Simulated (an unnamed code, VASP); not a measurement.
## One calculation of AlSi3, two programs

Contents of INCAR:

```
PREC = Accurate ; ENCUT = 500
EDIFF = 1E-7 ; ISMEAR = 0
SIGMA = 0.1 ; LREAL = False
LASPH = True ; NELM = 120
ALGO = Normal ; ISIF = 3
LWAVE = False ; LCHARG = False
GGA = PE ; IBRION = 2
NSW = 90 ; EDIFFG = -0.04
GGA_COMPAT = False ; NELMIN = 4
```

The input KPOINTS:

```
Automatic mesh
0
Gamma
  6 6 6
```

The input POSCAR:

```
AlSi3
1.0
    0.0000000000      3.1920594567      3.1920594567
    3.1920594567      0.0000000000      3.1920594567
    3.1920594567      3.1920594567      0.0000000000
Al Si
1 3
Direct
    0.0000000000      0.0000000000      0.0000000000
    0.5000000000      0.5000000000      0.5000000000
    0.2500000000      0.2500000000      0.2500000000
    0.7500000000      0.7500000000      0.7500000000
```

Input for the unnamed code:

```yaml
crystal:
  lattice:
    - [0.0, 3.1920594567, 3.1920594567]
    - [3.1920594567, 0.0, 3.1920594567]
    - [3.1920594567, 3.1920594567, 0.0]
  atoms:
    - { symbol: Al, position: [0.0, 0.0, 0.0] }
    - { symbol: Si, position: [0.5, 0.5, 0.5] }
    - { symbol: Si, position: [0.25, 0.25, 0.25] }
    - { symbol: Si, position: [0.75, 0.75, 0.75] }
basis:
  ecutwfc: 420
kpoints:
  mp_grid: { grid: [6, 6, 6] }
hamiltonian:
  xc: pbe
scf:
  occupations: { method: gaussian, width: 0.1 }
  lower_state_search: "off"
output:
  forces: true
  stress: true
  eigenvalues: true
relax:
  adjacent_minimum: "off"
  f_tol: 0.04
  max_steps: 70
  cell: { stress_tol: 0.4 }
```

Alike in both runs: task relaxation of cell and atoms; functional PBE; k mesh 6 × 6 × 6; occupations gaussian, width 0.1 eV; no spin polarisation.

|  | VASP | unnamed code |
| --- | --- | --- |
| version | VASP 6.6.1 | unnamed code |
| potentials or method | VASP PAW PBE potentials, release 64 (Al, Si) | scalar-relativistic, plane waves, PAW |
| plane-wave cutoff (eV) | 500 | 420 |
| valence electrons in the cell | 15 | 15 |

VASP gave:

| Item | Value |
| --- | --- |
| gap on the k mesh at the Fermi level, each at its own relaxed structure (eV) | none |
| relaxed volume (Å³/atom) | 15.17 |
| relaxed length of the cell vector where the two differ most in proportion (Å) | 4.410 |

Q: Which values does the unnamed code return?

A: gap on the k mesh at the Fermi level, each at its own relaxed structure (eV): none; relaxed volume (Å³/atom): 15.19; relaxed length of the cell vector where the two differ most in proportion (Å): 4.413.

A gap of «none» marks a metal or a gap that the smearing closes.

Noted on VASP's run: the highest band isn't always empty, so the run may have too few bands.

Cost of the runs:

|  | unnamed code | VASP |
| --- | --- | --- |
| wall time | 4.6 s | not given |
| run on | 1 thread | 1 core |
| processor | Arm Neoverse V1 | Intel Xeon 8481C |
| launch command | `dft run input.yaml --threads 1 --pin off --max-ram 2560MiB --backend cpu --events-out ev --progress --plain --runs-dir out` | `mpirun -np 1 vasp_std > vasp.out` |

Each time is that of a single run on a host shared with other jobs, which can slow it. The unnamed code's time covers its whole relaxation, of 4 steps. The unnamed code was a development build.

Follow-up:

There is a warning in the output of the VASP run above:

```
Your highest band is occupied at some k-points! Unless you are
performing a calculation for an insulator or semiconductor, without
unoccupied bands, you have included TOO FEW BANDS!! Please increase
the parameter NBANDS in file INCAR to ensure that the highest band
is unoccupied at all k-points. It is always recommended to include
a few unoccupied bands to accelerate the convergence of
molecular-dynamics runs (even for insulators or semiconductors),
since the presence of unoccupied bands improves wavefunction
prediction and helps to suppress 'band-crossings'.
```

With 11 bands the highest one wasn't always empty. A run without an empty band can't tell whether further states should be occupied, and if they should, its results are off.

The run was repeated with this line in the INCAR, all else as before:

```
NBANDS = 17
```

The warning no longer appears.

|  | first run | second run |
| --- | --- | --- |
| relaxed volume per atom (Å³) | 15.17 | 15.17 |
| relaxed length of the first cell vector (Å) | 4.410 | 4.410 |

Here the values hardly move, which could only be known by checking.

Both runs used VASP 6.6.1, the later one in a build with local bug fixes.
